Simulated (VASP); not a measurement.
# ZrS2 (P-3m1) in VASP: G0W0 quasiparticle levels with PBE

Aim: the G0W0 quasiparticle levels of ZrS2 with PBE.

All numbers are computed with VASP 6.6.1; they aren't measurements. Logs are shortened: lines on timing, memory, paths and dates and some standing lists are left out, and cuts for length are marked.

## (1) The cell of the first run

The structure is trigonal, space group P-3m1 (No. 164). Conventional cell: a = 3.674 Å, b = 3.674 Å, c = 5.857 Å, α = 90.00°, β = 90.00°, γ = 120.00°. Zr (site symmetry -3m) has 6 S at 2.57 Å within 3.4 Å. Within 3.4 Å of S (site symmetry 3m) lie 3 Zr at 2.57 Å.

## (2) G0W0 quasiparticle levels, PBE

Contents of POSCAR:

```
ZrS2
1.0
    3.6743990845      0.0000000000      0.0000000000
   -1.8371995423      3.1821229508      0.0000000000
    0.0000000000      0.0000000000      5.8568562691
Zr S
1 2
Direct
    0.0000000000      0.0000000000      0.0000000000
    0.3333333333      0.6666666667      0.2462324601
    0.6666666667      0.3333333333      0.7537675399
```

Contents of INCAR.step1:

```
SYSTEM = ZrS2
PREC     = Accurate       ! precision mode
ENCUT    = 500            ! plane-wave cutoff, eV
EDIFF    = 1E-8           ! SCF threshold, eV
ISMEAR   = 0              ! smearing method
SIGMA    = 0.01           ! smearing width, eV
LREAL    = .FALSE.        ! projectors in reciprocal space
LASPH    = .TRUE.         ! aspherical terms in the spheres
NELM     = 100            ! most SCF steps
ALGO     = Normal         ! electronic algorithm
LWAVE    = .TRUE.         ! write WAVECAR
LCHARG   = .FALSE.        ! write CHGCAR
GGA      = PE             ! functional
```

Contents of INCAR.step2:

```
SYSTEM = ZrS2
PREC     = Accurate       ! precision mode
ENCUT    = 500            ! plane-wave cutoff, eV
EDIFF    = 1E-8           ! SCF threshold, eV
ISMEAR   = 0              ! smearing method
SIGMA    = 0.01           ! smearing width, eV
LREAL    = .FALSE.        ! projectors in reciprocal space
LASPH    = .TRUE.         ! aspherical terms in the spheres
NELM     = 1              ! most SCF steps
ALGO     = Exact          ! electronic algorithm
LWAVE    = .TRUE.         ! write WAVECAR
LCHARG   = .FALSE.        ! write CHGCAR
GGA      = PE             ! functional
NBANDS   = 485            ! bands
LOPTICS  = .TRUE.         ! frequency-dependent dielectric function
ISTART   = 1
```

Contents of INCAR.step3:

```
SYSTEM = ZrS2
PREC     = Accurate       ! precision mode
ENCUT    = 500            ! plane-wave cutoff, eV
EDIFF    = 1E-8           ! SCF threshold, eV
ISMEAR   = 0              ! smearing method
SIGMA    = 0.01           ! smearing width, eV
LREAL    = .FALSE.        ! projectors in reciprocal space
LASPH    = .TRUE.         ! aspherical terms in the spheres
ALGO     = EVGW0          ! electronic algorithm
LWAVE    = .FALSE.        ! write WAVECAR
LCHARG   = .FALSE.        ! write CHGCAR
GGA      = PE             ! functional
NELMGW   = 1            
NBANDS   = 485            ! bands
ENCUTGW  = 200            ! cutoff of the response function
NOMEGA   = 48             ! frequency points
PRECFOCK = Fast         
ISTART   = 1            
NBANDSGW = 20
```

Contents of KPOINTS:

```
regular mesh
0
G
  6 6 2
  0 0 0
```

Potentials or basis: VASP PAW PBE potentials, release 64 (Zr_sv_GW, S_GW).

On the command line:

```console
$ cat potpaw_PBE.64/Zr_sv_GW/POTCAR potpaw_PBE.64/S_GW/POTCAR > POTCAR
$ cp INCAR.step1 INCAR
$ mpirun -np 1 vasp_std > vasp.out
$ cp INCAR.step2 INCAR
$ mpirun -np 1 vasp_std > vasp.out
$ cp INCAR.step3 INCAR
$ mpirun -np 1 vasp_std > vasp.out
```

OUTCAR:

```text
SYSTEM = ZrS2
   PREC = Accurate
   ENCUT = 500
   EDIFF = 1E-8
   ISMEAR = 0
   LREAL = .FALSE.
   LASPH = .TRUE.
   GGA = PE
   NELMGW = 1
   ENCUTGW = 200
   PRECFOCK = Fast
   ISTART = 1

 ion  position               nearest neighbor table
   1  0.000  0.000  0.000-
   2  0.333  0.667  0.246-
   3  0.667  0.333  0.754-

  LATTYP: Found a hexagonal cell.
 ALAT       =     3.6743990845
 C/A-ratio  =     1.5939630221

  Lattice vectors:

 A1 = (   3.6743990845,   0.0000000000,   0.0000000000)
 A2 = (  -1.8371995423,   3.1821229508,   0.0000000000)
 A3 = (   0.0000000000,   0.0000000000,   5.8568562691)

Analysis of symmetry for initial positions (statically):
=====================================================================
 Subroutine PRICEL returns:
 Original cell was already a primitive cell.

 Routine SETGRP: Setting up the symmetry group for a
 hexagonal supercell.

 Subroutine GETGRP returns: Found 12 space group operations
 (whereof 12 operations were pure point group operations)
 out of a pool of 24 trial point group operations.

The static configuration has the point symmetry D_3d.

Analysis of symmetry for dynamics (positions and initial velocities):
=====================================================================
 Subroutine PRICEL returns:
 Original cell was already a primitive cell.

 Routine SETGRP: Setting up the symmetry group for a
 hexagonal supercell.

 Subroutine GETGRP returns: Found 12 space group operations
 (whereof 12 operations were pure point group operations)
 out of a pool of 24 trial point group operations.

The dynamic configuration has the point symmetry D_3d.

 Subroutine INISYM returns: Found 12 space group operations
 (whereof 12 operations are pure point group operations),
 and found     1 'primitive' translations

----------------------------------------------------------------------------------------

                                     Primitive cell

  volume of cell :      68.4806

  direct lattice vectors                    reciprocal lattice vectors
[... 45 lines left out ...]
            Coordinates               Weight
  0.000000  0.000000  0.000000      1.000000
  0.166667  0.000000  0.000000      6.000000
  0.333333  0.000000  0.000000      6.000000
  0.500000  0.000000  0.000000      3.000000
  0.166667  0.166667  0.000000      6.000000
  0.333333  0.166667  0.000000     12.000000
  0.333333  0.333333  0.000000      2.000000
  0.000000  0.000000  0.500000      1.000000
  0.166667  0.000000  0.500000      6.000000
  0.333333  0.000000  0.500000      6.000000
  0.500000  0.000000  0.500000      3.000000
  0.166667  0.166667  0.500000      6.000000
  0.333333  0.166667  0.500000     12.000000
  0.333333  0.333333  0.500000      2.000000
   k-points           NKPTS =     14   k-points in BZ     NKDIM =     72   number of bands    NBANDS=    485
   number of dos      NEDOS =    301   number of ions     NIONS =      3
   total plane-waves  NPLWV =  37632
   dimension x,y,z NGX =    28 NGY =   28 NGZ =   48
   dimension x,y,z NGXF=    56 NGYF=   56 NGZF=   96
   ions per type =               1   2
   NGX,Y,Z   is equivalent  to a cutoff of  12.67, 12.67, 13.62 a.u.
   NGXF,Y,Z  is equivalent  to a cutoff of  25.34, 25.34, 27.25 a.u.
 SYSTEM =  ZrS2
   PREC   = accura    normal or accurate (medium, high low for compatibility)
   ISTART =      1    job   : 0-new  1-cont  2-samecut
   ICHARG =      0    charge: 1-file 2-atom 10-const
   ISPIN  =      1    spin polarized calculation?
   LNONCOLLINEAR =      F non collinear calculations
   LSORBIT =      F    spin-orbit coupling
   LASPH  =      T    aspherical Exc in radial PAW
   ENCUT  =  500.0 eV  36.75 Ry    6.06 a.u.   6.70  6.70 10.68*2*pi/ulx,y,z
   NELM   =     60;   NELMIN=  2; NELMDL=  0     # of ELM steps
   EDIFF  = 0.1E-07   stopping-criterion for ELM
   LREAL  =      F    real-space projection
   EDIFFG = 0.1E-06   stopping-criterion for IOM
   NSW    =      0    number of steps for IOM
   IBRION =     -1    ionic relax: 0-MD 1-quasi-New 2-CG
   NFREE  =      0    steps in history (QN), initial steepest desc. (CG)
   ISIF   =      0    stress and relaxation
   ISYM   =      3    0-nonsym 1-usesym 2-fastsym
   POTIM  = 0.5000    time-step for ionic-motion
   TEBEG  =    0.0;   TEEND  =   0.0 temperature during run
   PSTRESS=    0.0 pullay stress
   NELECT =      24.0000    total number of electrons
   NUPDOWN=      -1.0000    fix difference up-down
   EMIN   =  10.00;   EMAX   =-10.00  energy-range for DOS
   EFERMI =   0.00;   METHOD = LEGACY
   ISMEAR =     0;   SIGMA  =   0.01  broadening in eV -4-tet -1-fermi 0-gaus
   EFERMI_NEDOS =   21; number of points for ismear=-14 and -15
   IALGO  =     38    algorithm
   IMIX   =      4    mixing-type and parameters
     AMIX     =   0.40;   BMIX     =  1.00
     AMIX_MAG =   1.60;   BMIX_MAG =  1.00
  volume/ion in A,a.u.               =      22.83       154.04
  Fermi-wavevector in a.u.,A,eV,Ry     =   1.154222  2.181163 18.126064  1.332228
  Thomas-Fermi vector in A             =   2.290860
   LORBIT       =      0    0 simple, 1 ext, 2 COOP (PROOUT), +10 PAW based schemes
   GGA     = PE    functional components
   LHFCALC =     T    Hartree Fock is set to
   PRECFOCK=fast      Normal, Fast or Accurate (Low or Medium for compatibility)
   ENCUT4O =  -1.0   cutoff for four orbital integrals eV
   NKREDX  =     1    reduce k-point grid by
   NKREDY  =     1    reduce k-point grid by
   NKREDZ  =     1    reduce k-point grid by
   AEXX    =    1.0000 exact exchange contribution
   HFSCREEN=    0.0000 screening length (either q_TF or 0.3 A-1)
   HFSCREENC=   0.0000 screening length for correlation (either q_TF or 0.3 A-1)
   ENCUTFOCK=  -1.0 apply spherical cutoff to Coloumb kernel
   IVDW    =     0    specifies the selected vdW correction
   LEPSILON=     F    determine dielectric tensor
   LRPA    =     F    only Hartree local field effects (RPA)
   LRPAFORCE           =     F    calculate RPA forces
   ENCUTGW             = 200.0    cutoff for response function in eV
   ENCUTGWSOFT         = 160.0    soft cutoff for Coulomb kernel in GW response function in eV
   ENCUTLF             =  -1.0    cutoff for local field effects
   NELMGW              =     1    number of iterations in solving QP/BSE equation
   NELMHF              =     1    number of iterations in the inner HF iteration
   NKREDLFX            =     1    NKREDLFY  =   1   NKREDLFZ  =   1
 non-spin polarized calculation
 Gauss-broadening in eV      SIGMA  =   0.01
  energy-cutoff  :      500.00
  volume of cell :       68.48
 maximum number of plane-waves:      1785
 NGX is ok and might be reduce to    28
  NGX = 16; NGY = 16; NGZ = 28
   NGX = 13   NGY = 13   NGZ = 21
 maximum number of plane-waves:       448

 QP shifts <psi_nk| G(iteration)W_0 |psi_nk>: iteration 1
 for sc-GW calculations column KS-energies equals QP-energies in previous step
 and V_xc(KS)=  KS-energies - (<T + V_ion + V_H > + <T+V_H+V_ion>^1  + <V_x>^1)

 k-point   1 :       0.0000    0.0000    0.0000
  band No.  KS-energies  QP-energies   sigma(KS)   V_xc(KS)     V^pw_x(r,r')   Z            occupation Imag(sigma)

      1     -44.4355     -45.1505     -21.8889     -20.6816     -34.2679       0.5922       2.0000       1.6759
      2     -22.5069     -23.5219     -20.8476     -19.3170     -27.5480       0.6632       2.0000       0.9777
      3     -22.3525     -23.3963     -21.0498     -19.4963     -27.5967       0.6719       2.0000       0.8346
      4     -22.3525     -23.3963     -21.0498     -19.4963     -27.5967       0.6719       2.0000       0.8346
      5      -8.1376      -8.8147     -14.2292     -13.2036     -21.2370       0.6601       2.0000       1.6598
      6      -6.6354      -7.3769     -15.1881     -14.0782     -21.4794       0.6680       2.0000       1.3231
[... 311 lines left out ...]
      6      -6.8429      -7.5492     -15.1291     -14.0623     -21.5160       0.6621       2.0000       1.3507
[... 12 lines left out ...]
     19      13.1947      13.5419     -10.7756     -11.2204      -5.3225       0.7806       0.0000      -0.5548
     20      13.1947      13.5419     -10.7756     -11.2204      -5.3225       0.7806       0.0000      -0.5548
```

OUTCAR.step2:

```text
SYSTEM = ZrS2
   PREC = Accurate
   ENCUT = 500
   EDIFF = 1E-8
[... 927 lines left out ...]
  --------------------------------------------------------------------------------------------------------------
     0.00000    13.86766    13.86766     8.60788    -0.00000    -0.00000     0.00000
     2.99075    -0.57081    -0.57081     1.72463     0.00000    -0.00000    -0.00000
     5.98151    -0.20655    -0.20655     3.10569     0.00000    -0.00000    -0.00000
     8.97226     0.27252     0.27252     0.27145     0.00000     0.00000     0.00000
    11.96301    -0.49790    -0.49790    -0.30035     0.00000    -0.00000    -0.00000
    14.95376    -1.21330    -1.21330    -1.19650     0.00000     0.00000     0.00000
[... 92 lines left out ...]
   293.09379     0.99438     0.99438     0.99443     0.00000     0.00000     0.00000
   296.08454     0.99450     0.99450     0.99455     0.00000     0.00000     0.00000
```

Run time: 39 min. Hardware: 1 thread of Intel Xeon 6975P-C (Granite Rapids), shared host; peak memory 1.6 GiB.

What came out:

| Item | Value |
| --- | --- |
| Quasiparticle gap | 1.97 eV |
| Least direct quasiparticle gap | 2.71 eV |
| Band gap of the starting levels on the mesh | 0.88 eV |
| Least direct gap of the starting levels on the mesh | 1.49 eV |

Caveat: the k points lie up to 0.54 Å⁻¹ apart; screening cutoff and mesh are small and nothing is extrapolated, so the quasiparticle values aren't converged.

A second look at the settings:

The output of the VASP run above holds a warning:

```
Automatic setting of frequency mesh for GW failed. Frequency mesh
properly not suitable for determining QP energies. Consider
increasing number of kpoints.
```

The frequency grid, with NOMEGA = 48 and OMEGAMAX left to VASP, is too coarse for a Kohn–Sham gap of 0.88 eV. By default VASP stretches the grid to reach the deepest valence level, and Zr_sv_GW holds deep semicore states, so few points are left for the transitions near the gap. The warning speaks of k-points, but it appears when OMEGAMAX/NOMEGA is more than about half the Kohn–Sham gap, and a denser frequency grid ends it on the same k mesh.

So the calculation was run again with these lines in the INCAR, and nothing else changed:

```
NOMEGA = 96
OMEGAMAX = 30
```

The warning no longer appears. A third run, with NOMEGA = 192, tests whether that is enough.

|  | first run | second run | third run |
| --- | --- | --- | --- |
| quasiparticle gap (eV) | 1.97 | 1.83 | 1.80 |
| least direct quasiparticle gap (eV) | 2.71 | 2.56 | 2.53 |

The coarse grid made the gap 0.14 eV wider than the second run's. Refining further moves it by only 0.03 eV, so about 1.80 eV is the value to keep from these settings. The k mesh, the bands and the response cutoff are unchanged, so this says nothing about their convergence.

All runs used VASP 6.6.1, the later ones in a build with local bug fixes that don't change this comparison. The second took 60 min on one core of an Intel Xeon 6975P-C, on a shared host.
